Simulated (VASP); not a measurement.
**SrTiO3: G0W0 quasiparticle levels with PBE**

SrTiO3:

```
Sr Ti O
1.0
     3.90500    0.00000    0.00000
     0.00000    3.90500    0.00000
     0.00000    0.00000    3.90500
Sr Ti O
1 1 3
Direct
  0.00000 0.00000 0.00000
  0.50000 0.50000 0.50000
  0.50000 0.50000 0.00000
  0.50000 0.00000 0.50000
  0.00000 0.50000 0.50000
```

* Program: VASP 6.6.1
* Task: G0W0 quasiparticle levels
* Functional: PBE
* Potentials or basis: VASP PAW PBE potentials, release 64 (Sr_sv_GW, Ti_sv_GW, O_GW)
* Cutoff: 500 eV
* k mesh: 2 × 2 × 2
* Occupations: gaussian, width 0.01 eV
* Spin: no spin polarisation
* Dipole correction: no
* GW scheme: G0W0
* GW iterations: 1
* Cutoff of the response function: 113.3
* Frequency points: 48
* Empty bands: 280
* Further INCAR settings: ALGO = EVGW0; EDIFF = 1e-08; NBANDS = 300

* Band gap on the k mesh, mean-field level: 1.49 eV, indirect (least direct gap 1.85 eV)
* Quasiparticle gap: 2.95 eV
* Least direct quasiparticle gap: 3.38 eV

Mean-field levels at points of the mesh, in eV from the valence-band top:
```tsv
k point	band 16	band 17	band 18	band 19	band 20	band 21	band 22	band 23	band 24
(0.00, 0.00, 0.00)	-1.19	-1.19	-0.36	-0.36	-0.36	1.49	1.49	1.49	3.91
(0.50, 0.00, 0.00)	-2.44	-2.44	-2.00	-0.74	-0.74	1.64	3.45	3.45	3.92
(0.50, 0.50, 0.00)	-2.93	-1.76	-1.58	-1.58	-0.09	3.45	3.45	3.88	4.93
(0.50, 0.50, 0.50)	-3.81	-3.81	0.00	0.00	0.00	4.10	4.10	4.10	6.89
```

It took 79 s on 1 thread of Intel(R) Xeon(R) 6975P-C (Granite Rapids), on a shared host, peak memory 0.45 GiB.

Caveat: the k points lie up to 0.80 Å⁻¹ apart; screening cutoff and mesh are small and nothing is extrapolated, so the quasiparticle values aren't converged. A k mesh can miss the band edges.

Checking the settings:

The output of the VASP run above holds a warning:

```
Automatic setting of frequency mesh for GW failed. Frequency mesh
properly not suitable for determining QP energies. Consider
increasing number of kpoints.
```

The frequency grid, with NOMEGA = 48 and OMEGAMAX left to VASP, is too coarse for a Kohn–Sham gap of 1.49 eV. The warning speaks of k-points, but it appears when OMEGAMAX/NOMEGA is more than about half the Kohn–Sham gap, and a denser frequency grid ends it on the same k mesh.

The run was repeated with these lines in the INCAR, all else as before:

```
NOMEGA = 96
OMEGAMAX = 30
```

The warning no longer appears. A third run, with NOMEGA = 192, tests whether that is enough.

|  | first run | second run | third run |
| --- | --- | --- | --- |
| quasiparticle gap (eV) | 2.95 | 2.72 | 2.66 |
| least direct quasiparticle gap (eV) | 3.38 | 3.15 | 3.09 |

The coarse grid made the gap 0.23 eV wider than the second run's. Refining further moves it by only 0.06 eV, so about 2.66 eV is the value to keep from these settings. The k mesh, the bands and the response cutoff are unchanged, so this says nothing about their convergence.

All runs used VASP 6.6.1, the later ones in a build with local bug fixes that don't change this comparison. The second took 98 s on one core of an Intel Xeon 6975P-C, on a shared host.

The calculation was launched with:

```sh
cat potpaw_PBE.64/Sr_sv_GW/POTCAR potpaw_PBE.64/Ti_sv_GW/POTCAR potpaw_PBE.64/O_GW/POTCAR > POTCAR
cp INCAR.step1 INCAR
mpirun -np 1 vasp_std > vasp.out
cp INCAR.step2 INCAR
mpirun -np 1 vasp_std > vasp.out
cp INCAR.step3 INCAR
mpirun -np 1 vasp_std > vasp.out
```
